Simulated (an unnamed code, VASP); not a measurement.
## RePt (Pt-Re stack, (100) layers) in two plane-wave programs

One calculation is typed for both programs; each brings its own data sets. How far apart do they land? The cell is taken from a series of runs on this material, whose earlier steps may have relaxed, scaled, displaced or heated it; both programs get it as it stands. Other levels of theory on this material are compared in a session of their own.

Program: the unnamed code. Level of theory: plane waves, with VASP 6.6.1 beside it; LDA. Results are calculated unless marked as measured.

**1. Set-up**

The cell holds 2 atoms: 1 Pt and 1 Re. Its edges and angles: a = 2.617 Å, b = 2.617 Å, c = 27.689 Å, α = 90.0°, β = 90.0°, γ = 90.0°. It derives from RePt. Vacuum lies along c.

**2. The unnamed code: zone-centre phonons, LDA**

The unnamed code runs on its PAW soft_1 files.

Second derivatives magnify differences that forces hide, and they need a tight electronic threshold.

File input.yaml:

```yaml
crystal:
  lattice:
    - [2.6168710602, 0.0, 0.0]
    - [0.0, 2.6168710602, 0.0]
    - [0.0, 0.0, 27.6888403229]
  atoms:
    - { symbol: Pt, position: [0.0, 0.0, 0.1998201224] }
    - { symbol: Re, position: [0.5, 0.5, 0.2676758019] }
  periodic: [true, true, false]
kpoints:
  mp_grid: { grid: [6, 6, 1] }
hamiltonian:
  xc: lda
  pseudopotentials: { kind: paw, paw: { folder: soft_1 }, xc_functional: pbe }
scf:
  occupations: { method: methfessel_paxton, width: 0.2 }
output:
  eigenvalues: true
phonons:
  method: dfpt
  qmesh: [2, 2, 1]
  temperatures: { t_max: 1000, t_step: 50 }
  qpath:
    path: [[0.0, 0.0, 0.0], [0.0, 0.5, 0.0], [0.5, 0.5, 0.0], [0.0, 0.0, 0.0]]
    npoints: 10
```

Launch:

```bash
$ dft run input.yaml --threads 4 --pin off --max-ram 12288MiB --backend cpu --events-out ev --progress --plain --runs-dir out
```

Numbers of over 12 decimals in the logs are rounded to 6 here.

The log of the run:

```text
Engine: dft, aarch64-unknown-linux-gnu
Pseudopotentials: kind: paw
Pseudopotential: Pt, paw, valence charge 18, recommended cutoff 420 eV (normal), soft_1/Pt.paw
Pseudopotential: Re, paw, valence charge 15, recommended cutoff 420 eV (normal), soft_1/Re.paw
Functional definition: SPW92
  exchange = slater_x
  correlation = pw_c
Crystal: 2 atoms, lattice volume = 189.614 Å³
Basis set: ecut = 420 eV, 3737 PW (Γ), exchange–correlation on 36×36×384 points (8 copies of the dense FFT grid, shifted against one another)
Bands: 21, of which v1, the nominal top of the filled ones, is band 17 counted from 1 (16 counted from 0)
Symmetry: 8 space group operations
k-points: 10 of 36
Non-local potential: Pt, projectors of the file, l = 0: 3, l = 1: 2, l = 2: 2, l = 3: 1
Non-local potential: Re, projectors of the file, l = 0: 3, l = 1: 2, l = 2: 2, l = 3: 1
PAW form: soft (Blöchl's): semilocal exchange-correlation on the pseudo side does not see the compensation charge
PAW frozen core: Pt, regenerated for the run's functional, and the local potential with it (the file was generated under x = pbe(κ = 0.804, μ = 0.219515), c = pbe(β = 0.066725))
PAW frozen core: Re, regenerated for the run's functional, and the local potential with it (the file was generated under x = pbe(κ = 0.804, μ = 0.219515), c = pbe(β = 0.066725))
PAW one-centre angular grid: Pt, 590 points (default); XC on 64 Gauss nodes
PAW one-centre angular grid: Re, 590 points (default); XC on 64 Gauss nodes
Initial density: superposition of atomic densities (neutral atoms: chi_scale 0, normalization atom)
Initial wavefunctions: pseudopotential atomic-orbital guess
Functional: x = slater, c = lda
SCF iter   1: F=—  HF=-22853.634424 eV  |F-HF|=—  |Δ(HF+E_count)|=         —  Δρ=5.41e-2  dr2=2.23e1  ethr=3.10e-3  ⟨swp⟩=13.1  Hψ=1840  notcnv=0
preconditioner: auto → LDOS  [insulator: Δε(μ)=0.168 eV  Ē_g=6.554 eV  σ=0.200 eV  W_gap=0.55  n_scr=16 (ndim 8)  ℏωp=11.1 eV  f_vac=0.771  D(μ)=3.48/eV (n_scr^D=16)  ε∞_Penn≈3.9  β→1.0]
SCF iter   2: F=—  HF=-22853.119433 eV  |F-HF|=—  |Δ(HF+E_count)|=   5.15e-1  S|Δr|=    0.00e0  Δρ=4.35e-2  dr2=4.10e0  ethr=3.10e-3  ⟨swp⟩=4.7  Hψ=737  notcnv=0  defer=1
SCF iter   3: F=—  HF=-22852.069240 eV  |F-HF|=—  |Δ(HF+E_count)|=    1.05e0  S|Δr|=    0.00e0  Δρ=9.04e-3  dr2=2.96e-1  ethr=3.10e-3  ⟨swp⟩=3.4  Hψ=643  notcnv=0
SCF iter   4: F=—  HF=-22852.071161 eV  |F-HF|=—  |Δ(HF+E_count)|=   1.92e-3  S|Δr|=    0.00e0  Δρ=3.47e-3  dr2=1.59e-1  ethr=8.98e-4  ⟨swp⟩=2.0  Hψ=291  notcnv=0
SCF iter   5: F=—  HF=-22852.067754 eV  |F-HF|=—  |Δ(HF+E_count)|=   3.41e-3  S|Δr|=    0.00e0  Δρ=1.29e-3  dr2=2.69e-2  ethr=4.83e-4  ⟨swp⟩=1.6  Hψ=248  notcnv=0
SCF iter   6: F=—  HF=-22852.067805 eV  |F-HF|=—  |Δ(HF+E_count)|=   5.09e-5  S|Δr|=    0.00e0  Δρ=4.72e-4  dr2=2.51e-3  ethr=8.15e-5  ⟨swp⟩=2.6  Hψ=336  notcnv=0
SCF iter   7: F=—  HF=-22852.067804 eV  |F-HF|=—  |Δ(HF+E_count)|=   7.60e-7  S|Δr|=    0.00e0  Δρ=1.11e-4  dr2=7.51e-5  ethr=7.62e-6  ⟨swp⟩=2.8  Hψ=351  notcnv=0
SCF iter   8: F=—  HF=-22852.067801 eV  |F-HF|=—  |Δ(HF+E_count)|=   3.13e-6  S|Δr|=    0.00e0  Δρ=8.79e-5  dr2=2.99e-5  ethr=2.27e-7  ⟨swp⟩=4.2  Hψ=508  notcnv=0
SCF iter   9: F=—  HF=-22852.067810 eV  |F-HF|=—  |Δ(HF+E_count)|=   8.77e-6  S|Δr|=    0.00e0  Δρ=1.50e-5  dr2=3.22e-6  ethr=9.07e-8  ⟨swp⟩=3.1  Hψ=371  notcnv=0
SCF iter  10: F=—  HF=-22852.067802 eV  |F-HF|=—  |Δ(HF+E_count)|=   8.17e-6  S|Δr|=    0.00e0  Δρ=6.13e-6  dr2=3.82e-7  ethr=9.77e-9  ⟨swp⟩=3.1  Hψ=383  notcnv=0
SCF iter  11: F=—  HF=-22852.067802 eV  |F-HF|=—  |Δ(HF+E_count)|=   2.13e-7  S|Δr|=    0.00e0  Δρ=2.47e-6  dr2=2.45e-8  ethr=1.16e-9  ⟨swp⟩=3.3  Hψ=384  notcnv=0
SCF iter  12: F=—  HF=-22852.067802 eV  |F-HF|=—  |Δ(HF+E_count)|=   1.44e-8  S|Δr|=    0.00e0  Δρ=7.62e-7  dr2=1.10e-9  ethr=7.42e-11  ⟨swp⟩=3.7  Hψ=464  notcnv=0
SCF iter  13: F=—  HF=-22852.067802 eV  |F-HF|=—  |Δ(HF+E_count)|=   4.61e-9  S|Δr|=    0.00e0  Δρ=2.27e-7  dr2=1.83e-10  ethr=3.33e-12  ⟨swp⟩=3.7  Hψ=523  notcnv=0
SCF iter  14: F=-22852.067802 eV  HF=-22852.067802 eV  |F-HF|=7.28e-11  |Δ(HF+E_count)|=  7.20e-10  S|Δr|=    0.00e0  Δρ=3.96e-8  dr2=4.02e-12  ethr=1.00e-12  ⟨swp⟩=14.4  Hψ=1969  notcnv=0
SCF 1 converged in 14 iterations: F = -22852.067802 eV  dr2 = 4.02e-12
  greatest PAW one-centre occupation: 1.000 electrons in one spin orbital (limit 2), on the Pt atom at site 0 (counted from 0), in its partial waves of l = 0
phonons: the bands overlap, so this run is a metal and interpolates without the dipole-dipole term. If the crystal is really an insulator or semiconductor, its LO-TO splitting is missing
NSCF: frozen V_eff on 10 k-points
WARN: eigensolver did not converge (k=7): 1 band(s) unlocked after 2 eigensolves, warm-restarted (20 sweeps on the last) at ethr=1.58e-12 eV (storage-precision floor; scheduled 1.00e-12 eV) (lowest unlocked band 20, counted from 0; max residual 6.26e-4 eV among the unlocked bands, 6.26e-4 eV over every band; other slots of this pass that fall short are told together in one closing line; warning suppressed until the next SCF loop or pass starts)
WARN: eigensolver did not converge in 2 slots of this pass, the one above among them; of largest residual over every band (k=7): 1 band(s) unlocked (lowest unlocked band 20, counted from 0; max residual 6.26e-4 eV among the unlocked bands, 6.26e-4 eV over every band); of lowest unlocked band (k=7): band 20
NSCF: frozen V_eff on 16 k-points
DFPT response loops at q = (0, 0, 0) (fractional): preconditioner auto → none (partly filled bands, converged f_vac=0.772); β = 0.50; Broyden in place of MSR1
NSCF: frozen V_eff on 32 k-points
DFPT response loops at q = (0, -0.5, 0) (fractional): mixed as the last ones told, above
NSCF: frozen V_eff on 32 k-points
DFPT response loops at q = (-0.5, -0.5, 0) (fractional): mixed as the last ones told, above
SCF converged after 14 iterations
Stability not checked: this state was not tested for a lower state beside it, because cold or Methfessel-Paxton smearing, or corrected tetrahedra, fill the levels in a way that the test cannot read (fill_not_monotonic; see scf.lower_state_search)
Free energy (F): -22852.067802 eV
Harris-Foulkes:  -22852.067802 eV  (|F-HF|=7.28e-11)
Internal energy: -22852.076603 eV  (E = F + TS)
E sigma→0 (E₀):  -22852.070002 eV
Entropy (-TS):   0.008801 eV (4.400 meV/atom)
Fermi energy:    -5.680799 eV
--- Per-component energies (eV) ---
  E_band       = -1179.948530
  E_kinetic    = 1120.157603
  E_local      = -84804.073092  (includes V_loc(G=0)·N_el)
  E_nonlocal   = 299.308120
  E_hartree    = 41623.031846
  E_xc         = -583.100404
  E_vxc        = -559.016456  (∫ρ·V_xc dr)
  E_paw        = -17654.415349  (= ΣΔE_a)
  E_vpaw       = -482.389294  (= ΣTr[D̂ρ^β])
  E_aug_tail   = 0.001122  (compensation charges beyond the density's cutoff)
  E_ewald      = 37146.230474
  E_core_change = 0.783078  (= ΣΔE_core)
  E_smearing   = 0.008801  (= −TS)
  E_closure    = -0.000000  (closes the sum)
  Σ components = -22852.067802   (vs F -22852.067802, Δ=0.00e0)
--- Band table (eV; the first three rows and the last of 10) ---
  k-point 0: bands = [... 13 lower, -8.1354, -7.9988, -7.1090, -6.2490, -4.4379, -3.7881, -3.7881, -2.5329]
  k-point 1: bands = [... 13 lower, -8.0747, -7.7272, -6.9802, -6.6066, -5.7426, -3.7104, -3.3031, -1.8980]
  k-point 2: bands = [... 13 lower, -8.2926, -7.8775, -7.7149, -5.4810, -4.5925, -4.4515, -3.4910, -0.0368]
  k-point 9: bands = [... 13 lower, -6.4824, -6.4401, -4.4624, -4.4195, -0.4089, -0.4089, -0.1436, 3.7834]
--- Phonons (Γ-DFPT): 4 representative perturbations + reference (Σ response iterations 20) ---
  ASR residual: 3.850e-5 → 0.000e0 eV/Å²; symmetrization residual: 3.399e-5 eV/Å²
  ASR residual per site (eV/Å²): 2.30e-5 3.85e-5
  Γ frequencies (cm⁻¹): 0.00 0.00 0.00 132.31 132.31 189.41
--- Phonons (arbitrary-q DFPT): 3 irreducible q on the 2×2×1 mesh ---
  q = [0.0000, 0.0000, 0.0000] (star 1, of the zone-centre solve; hermiticity 5.41e-6, symmetrization 6.14e-13): -0.00 -0.00 0.00 132.31 132.31 189.41
  q = [0.0000, -0.5000, 0.0000] (star 2, 6 solved perturbations on 16 of 36 k-point pairs; hermiticity 3.48e-6, symmetrization 1.63e-9): -93.39 -49.78 84.81 99.04 150.15 212.14
  q = [-0.5000, -0.5000, 0.0000] (star 1, 4 solved perturbations in 52 linear systems a pass and spin channel, the states on 16 of 36 k-point pairs; hermiticity 5.15e-7, symmetrization 1.80e-9): -173.57 -173.57 136.80 141.04 214.70 214.70
  sum rule: each row above includes the acoustic sum rule's correction from the zone centre's row sums; it moved no ω² by more than (0.24 cm⁻¹)²
  mesh force constants: q→R imaginary residual 1.54e-17; ASR residual 3.850e-5 → 0.000e0 eV/Å²; symmetrization residual 7.105e-15 eV/Å²
  interpolated dispersion: 31 rows × 6 modes
  density of states and harmonic sums: on the 24×24×1 q-mesh, interpolated from the force constants of a 2×2×1 supercell (no non-analytic term)
  largest difference from the sums on the solved wave vectors: F 6.34e-2 eV, S 8.84e-5 and C_V 2.51e-5 eV/K
  zero-point energy: 0.035978 eV/cell   skipped modes (ω ≤ 0): 179, of them read as no rigid motion or as one in doubt: 176 (1.955e0 modes/cell left out, lowest -173.57 cm⁻¹)   left out of the sums: 3.27e-1 of the cell's modes: C_V's classical limit lies that fraction below 3 k_B per atom; for a crystal, a wire or a layer, F and S can be off by more, and a phonons.interpolated_qmesh denser along its periods is the remedy for the sampling
```

It took 26 s on 4 threads of Arm Neoverse V2, shared host; peak memory 0.63 GiB.

The column dr2 measures how far the density is from self-consistency, as an energy; F and HF (Harris–Foulkes) agree once it is small.

(Part 1 of 2 ends here.)

[Lines on the potential files, build, host, timing and source positions are cut from VASP's logs without a mark.]

[Logs are printed without paths, hosts, clocks, repeated set-up lines and the standing remarks that a program may print on its own settings, such as how far it seeks lower states.]

[Hosts, paths, dates, database ids (printed as entryN), source tags and the programs' standing remarks are cut or masked in the printed files.]

[VASP runs that did not converge can be left out without a line of their own.]
